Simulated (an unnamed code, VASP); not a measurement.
# PtSe2: VASP beside the unnamed code, part 2 of 2

One calculation is typed for both programs; each brings its own data sets. How far apart do they land? The cell is taken from a series of runs on this material, whose earlier steps may have relaxed, scaled, displaced or heated it; both programs get it as it stands.

VASP 6.6.1 and the unnamed code.

So far: The structure; VASP: zone-centre phonons, PBE.

## (3) the unnamed code: zone-centre phonons, PBE

Level of this step: the unnamed code beside VASP: Kohn-Sham DFT, plane waves, PBE (unnamed code).

The unnamed code runs on its PAW soft_1 files.

The same cell, functional, mesh and smearing now go to the unnamed code, which takes its cutoff from its data sets.

input.yaml

```yaml
crystal:
  lattice:
    - [3.8174348899, 0.0, 0.0]
    - [-1.9087174449, 3.1485672303, 0.0]
    - [0.0, 0.0, 30.46]
  atoms:
    - { symbol: Pt, position: [0.3247398217, 0.6494796434, 0.3282994091] }
    - { symbol: Se, position: [0.6709634225, 0.3419268451, 0.3748190147] }
    - { symbol: Se, position: [0.6709634225, 0.3419268451, 0.2817798035] }
  periodic: [true, true, false]
kpoints:
  mp_grid: { grid: [15, 15, 1] }
hamiltonian:
  xc: pbe
  pseudopotentials: { kind: paw, paw: { folder: soft_1 } }
scf:
  occupations: { method: methfessel_paxton, width: 0.2 }
output:
  eigenvalues: true
phonons:
  method: dfpt
```

Launch:

```console
dft run input.yaml --threads 4 --pin off --max-ram 16384MiB --backend cpu --events-out ev --progress --plain --runs-dir out
```

Numbers of over 12 decimals in the logs are rounded to 6 here.

What it wrote:

```text
Warning: crystal.symmetry: narrowed to the stabiliser of the run's FFT grids — unitary ops 4 → 2. A phonons.method: dfpt run fills in the rows of the dynamical matrix that it does not solve by its symmetry operations, which is exact only for operations that map its FFT grids onto themselves: filled in by any other, the frequencies could depend on the order in which like atoms are typed, or, by more than the grids' own error, on where the crystal sits among the grids' points. Excluded: 2 operations. The run can therefore solve more perturbations, solve them on more k-points, or both, and cost more. [rest of the remark cut]
Engine: dft, aarch64-unknown-linux-gnu
Pseudopotentials: kind: paw
Pseudopotential: Pt, paw, valence charge 18, recommended cutoff 420 eV (normal), soft_1/Pt.paw
Pseudopotential: Se, paw, valence charge 16, recommended cutoff 420 eV (normal), soft_1/Se.paw
Functional definition: PBE
  parameter kappa = 0.804
  parameter beta = 0.066725
  exchange = pbe_x(kappa = kappa, mu = beta*pi^2/3)
  correlation = pbe_c(beta = beta)
Crystal: 3 atoms, lattice volume = 366.112 Å³
Basis set: ecut = 420 eV, 7153 PW (Γ), exchange–correlation on 54×54×432 points (8 copies of the dense FFT grid, shifted against one another)
Bands: 30, of which v1, the nominal top of the filled ones, is band 25 counted from 1 (24 counted from 0)
Symmetry: 4 space group operations
k-points: 64 of 225 (irreducible under 2 space group operations, time reversal used)
Non-local potential: Pt, projectors of the file, l = 0: 3, l = 1: 2, l = 2: 2, l = 3: 1
Non-local potential: Se, projectors of the file, l = 0: 2, l = 1: 2, l = 2: 3, l = 3: 1
PAW form: soft (Blöchl's): semilocal exchange-correlation on the pseudo side does not see the compensation charge
PAW one-centre angular grid: Pt, 590 points (default); XC on 64 Gauss nodes
PAW one-centre angular grid: Se, 590 points (default); XC on 64 Gauss nodes
Initial density: superposition of atomic densities (neutral atoms: chi_scale 0, normalization atom)
Initial wavefunctions: pseudopotential atomic-orbital guess
Functional: x = pbe(κ = 0.804, μ = 0.219515), c = pbe(β = 0.066725)
SCF iter   1: F=—  HF=-23463.181100 eV  |F-HF|=—  |Δ(HF+E_count)|=         —  Δρ=2.70e-2  dr2=2.88e0  ethr=3.10e-3  ⟨swp⟩=11.4  Hψ=10915  notcnv=0
preconditioner: auto → LDOS  [metal: Δε(μ)=0.057 eV  Ē_g=8.728 eV  σ=0.200 eV  W_gap=0.24  n_scr=30 (ndim 8)  ℏωp=9.1 eV  f_vac=0.784  D(μ)=2.40/eV (n_scr^D=10)  β→1.0]
SCF iter   2: F=—  HF=-23462.744802 eV  |F-HF|=—  |Δ(HF+E_count)|=   4.36e-1  S|Δr|=    0.00e0  Δρ=8.19e-3  dr2=2.10e-1  ethr=3.10e-3  ⟨swp⟩=2.9  Hψ=5010  notcnv=0
SCF iter   3: F=—  HF=-23462.688764 eV  |F-HF|=—  |Δ(HF+E_count)|=   5.60e-2  S|Δr|=    0.00e0  Δρ=3.08e-3  dr2=4.43e-2  ethr=4.21e-4  ⟨swp⟩=3.0  Hψ=4468  notcnv=0
SCF iter   4: F=—  HF=-23462.676304 eV  |F-HF|=—  |Δ(HF+E_count)|=   1.25e-2  S|Δr|=    0.00e0  Δρ=1.01e-3  dr2=4.99e-3  ethr=8.86e-5  ⟨swp⟩=4.0  Hψ=5069  notcnv=0
SCF iter   5: F=—  HF=-23462.675459 eV  |F-HF|=—  |Δ(HF+E_count)|=   8.46e-4  S|Δr|=    0.00e0  Δρ=1.40e-4  dr2=7.87e-5  ethr=9.97e-6  ⟨swp⟩=2.6  Hψ=3205  notcnv=0
SCF iter   6: F=—  HF=-23462.675528 eV  |F-HF|=—  |Δ(HF+E_count)|=   6.91e-5  S|Δr|=    0.00e0  Δρ=3.57e-5  dr2=6.41e-6  ethr=1.57e-7  ⟨swp⟩=3.3  Hψ=4070  notcnv=0
SCF iter   7: F=—  HF=-23462.675536 eV  |F-HF|=—  |Δ(HF+E_count)|=   8.00e-6  S|Δr|=    0.00e0  Δρ=6.95e-6  dr2=3.49e-7  ethr=1.28e-8  ⟨swp⟩=3.2  Hψ=3500  notcnv=0
SCF iter   8: F=—  HF=-23462.675628 eV  |F-HF|=—  |Δ(HF+E_count)|=   9.24e-5  S|Δr|=    0.00e0  Δρ=2.46e-6  dr2=6.11e-8  ethr=6.99e-10  ⟨swp⟩=4.3  Hψ=4907  notcnv=0
SCF iter   9: F=—  HF=-23462.675628 eV  |F-HF|=—  |Δ(HF+E_count)|=   5.81e-8  S|Δr|=    0.00e0  Δρ=8.13e-7  dr2=5.54e-9  ethr=1.22e-10  ⟨swp⟩=3.2  Hψ=4105  notcnv=0
SCF iter  10: F=—  HF=-23462.675628 eV  |F-HF|=—  |Δ(HF+E_count)|=   3.53e-8  S|Δr|=    0.00e0  Δρ=2.79e-7  dr2=3.49e-10  ethr=1.11e-11  ⟨swp⟩=3.2  Hψ=3324  notcnv=0
SCF iter  11: F=—  HF=-23462.675628 eV  |F-HF|=—  |Δ(HF+E_count)|=   2.08e-9  S|Δr|=    0.00e0  Δρ=9.17e-8  dr2=3.63e-11  ethr=1.00e-12  ⟨swp⟩=3.2  Hψ=3498  notcnv=0
SCF iter  12: F=-23462.675628 eV  HF=-23462.675628 eV  |F-HF|=5.82e-11  |Δ(HF+E_count)|=  5.93e-10  S|Δr|=    0.00e0  Δρ=1.78e-8  dr2=1.31e-12  ethr=1.00e-12  ⟨swp⟩=15.0  Hψ=13631  notcnv=0
SCF 1 converged in 12 iterations: F = -23462.675628 eV  dr2 = 1.31e-12
  greatest PAW one-centre occupation: 1.000 electrons in one spin orbital (limit 2), on the Pt atom at site 0 (counted from 0), in its partial waves of l = 0
DFPT response loops at Γ: preconditioner auto → none (partly filled bands, converged f_vac=0.786); β = 0.50; Broyden in place of MSR1
SCF converged after 12 iterations
Stability not checked: this state was not tested for a lower state beside it, because cold or Methfessel-Paxton smearing, or corrected tetrahedra, fill the levels in a way that the test cannot read (fill_not_monotonic; see scf.lower_state_search)
Free energy (F): -23462.675628 eV
Harris-Foulkes:  -23462.675628 eV  (|F-HF|=5.82e-11)
Internal energy: -23462.673504 eV  (E = F + TS)
E sigma→0 (E₀):  -23462.675097 eV
Entropy (-TS):   -0.002124 eV (-0.708 meV/atom)
Fermi energy:    -4.636577 eV
--- Per-component energies (eV) ---
  E_band       = -1840.019785
  E_kinetic    = 814.498371
  E_local      = -124026.640682  (includes V_loc(G=0)·N_el)
  E_nonlocal   = -502.776940
  E_hartree    = 61510.064054
  E_xc         = -400.148621
  E_vxc        = -448.923960  (∫ρ·V_xc dr)
  E_paw        = -13745.295854  (= ΣΔE_a)
  E_vpaw       = -696.304933  (= ΣTr[D̂ρ^β])
  E_aug_tail   = 0.000363  (compensation charges beyond the density's cutoff)
  E_ewald      = 52887.625805
  E_smearing   = -0.002124  (= −TS)
  E_closure    = -0.000000  (closes the sum)
  Σ components = -23462.675628   (vs F -23462.675628, Δ=0.00e0)
--- Band table (eV; the first three rows and the last of 64) ---
  k-point 0: bands = [... 21 lower, -6.9939, -5.7795, -4.2853, -4.2136, -4.0367, -3.7943, -2.3694, -0.4501, ... 1 higher]
  k-point 1: bands = [... 21 lower, -7.0397, -5.7287, -4.4609, -4.3104, -4.0319, -3.9966, -2.0555, -0.3872, ... 1 higher]
  k-point 2: bands = [... 21 lower, -7.1759, -5.6582, -4.7908, -4.5735, -4.4701, -3.8890, -1.4429 (-1.4429°), -0.2049, ... 1 higher]
  k-point 63: bands = [... 21 lower, -8.0298, -7.1054, -6.9809, -5.5444, -4.3170, -3.4398, -0.2474, 1.3395, ... 1 higher]
  ° read free of the cell's end (the report's vacuum.weakly_bound_levels)
--- Phonons (Γ-DFPT): 9 representative perturbations + reference, on 64 of 225 k-points (Σ response iterations 45) ---
  ASR residual: 5.167e-5 → 0.000e0 eV/Å²; symmetrization residual: 2.133e-5 eV/Å²
  The last average, over the group as it would stand without the narrowing to the FFT grids, took up to 9.464e-6 eV/Å² of the zone centre's force constants
  ASR residual per site (eV/Å²): 5.17e-5 1.48e-5 1.53e-5
  Γ frequencies (cm⁻¹): 0.00 0.00 0.00 86.03 97.35 100.32 107.49 126.94 188.92
  non-analytic LO–TO correction: not included (Born effective charges unavailable; polar crystals: no LO–TO splitting at Γ)
```

Wall time 4.6 min (4 threads of Arm Neoverse V1, shared host); peak memory 2.4 GiB.

## (4) Differences

Known differences besides the potentials themselves: the unnamed code cuts the interaction across the vacuum, VASP repeats the sheet with a dipole correction (LDIPOL); the data sets hold 50 valence electrons in the unnamed code (on its PAW soft_1 files) and 22 in VASP; the cutoff is 420 eV in the unnamed code and 500 eV in VASP. Total energies have different zeros and are not compared.

Compared:

```csv
quantity,unnamed code,VASP,difference
frequency 1 of the sorted lists (cm⁻¹),0.0,-24.7,+24.7
```

That frequency is where the two lists differ most. Here are all the zone-centre modes by rising frequency (cm⁻¹; imaginary ones negative). Three are rigid translations and should lie at zero:

```csv
program,modes
unnamed code,"0.0, 0.0, 0.0, 86.0, 97.3, 100.3, 107.5, 126.9, 188.9"
VASP,"-24.7, -0.1, 0.0, 90.3, 99.0, 101.0, 108.3, 131.4, 190.1"
```

Not compared: the zone-centre modes one by one (VASP has an acoustic mode far from zero). Where the cell holds vacuum, a pressure given here is an average over it and none of the material.

## (5) What came out

* difference in frequency 1 of the sorted lists (zone-centre phonons, PBE): 25 cm⁻¹

The difference in frequency 1 of the sorted lists is 25 cm⁻¹ (zone-centre phonons, PBE). The data sets hold unlike numbers of valence electrons (50 in the unnamed code and 22 in VASP), so part of the differences may come from the potentials. What causes the difference of the zone-centre phonons, PBE pair stays open here. Such differences can come from data sets, numerical settings and the points named under the comparisons, not from the functional's error against experiment.

## A fault in the set-up: the dipole correction in a response run

The run discussed here is shown in an earlier part, not in this one.

The input of VASP's phonon run of PtSe2 at PBE combines linear response (IBRION = 8) with the dipole correction (LDIPOL). VASP doesn't warn of that, but in this version the combination can spoil the modes that move atoms along the normal. The modes show it: a free slab can be moved in any direction at no cost, so three of them must be zero, yet only two lie within 10 cm⁻¹ of zero.

The rerun leaves the dipole correction out. Changes to INCAR:

```diff
-LDIPOL = .TRUE.
-IDIPOL = 3
-DIPOL = 0.5 0.5 0.328
-LVHAR = .TRUE.
-KPAR = 2
+KPAR = 8
```

KPAR shares the k points among the ranks. The runs of the test:

| run | LDIPOL |
| --- | --- |
| first run | on |
| rerun | off |
| finite displacements | on |

The modes in cm⁻¹, with imaginary ones negative and each column sorted, so that a row need not be the same vibration throughout:

| no. | first run | rerun | finite displacements | unnamed code, unchanged |
| --- | --- | --- | --- | --- |
| 1 | -24.7 | -0.1 | -0.1 | 0.0 |
| 2 | -0.1 | -0.1 | 0.0 | 0.0 |
| 3 | 0.0 | 0.0 | 0.0 | 0.0 |
| 4 | 90.3 | 86.6 | 86.6 | 86.0 |
| 5 | 99.0 | 99.1 | 99.3 | 97.3 |
| 6 | 101.0 | 101.0 | 101.0 | 100.3 |
| 7 | 108.3 | 108.3 | 108.2 | 107.5 |
| 8 | 131.4 | 127.1 | 127.2 | 126.9 |
| 9 | 190.1 | 189.7 | 189.7 | 188.9 |

Finite displacements (IBRION = 6) are an independent check, and do work with the dipole correction. Row by row, the rerun and that check differ by at most 0.3 cm⁻¹. The first run was on 2 MPI ranks of Intel Xeon Platinum 8259CL at 2.50GHz (Skylake/Cascade Lake), shared host. The new runs used another build of VASP 6.6.1, on 8 MPI ranks of AMD EPYC (Zen 3) in a virtual machine, shared host.

Row by row, the first run and the rerun differ most at no. 1 (-24.7 against -0.1 cm⁻¹). Row by row, the rerun and the unnamed code differ by at most 1.8 cm⁻¹. The new values replace the first ones. The other numbers above are still those of the first settings.

[Lines on the potential files, build, host, timing and source positions are cut from VASP's logs without a mark.]

[Logs are printed without paths, hosts, clocks, repeated set-up lines and the standing remarks that a program may print on its own settings, such as how far it seeks lower states.]

[Hosts, paths, dates, database ids (printed as entryN), source tags and the programs' standing remarks are cut or masked in the printed files.]

[VASP runs that did not converge can be left out without a line of their own.]
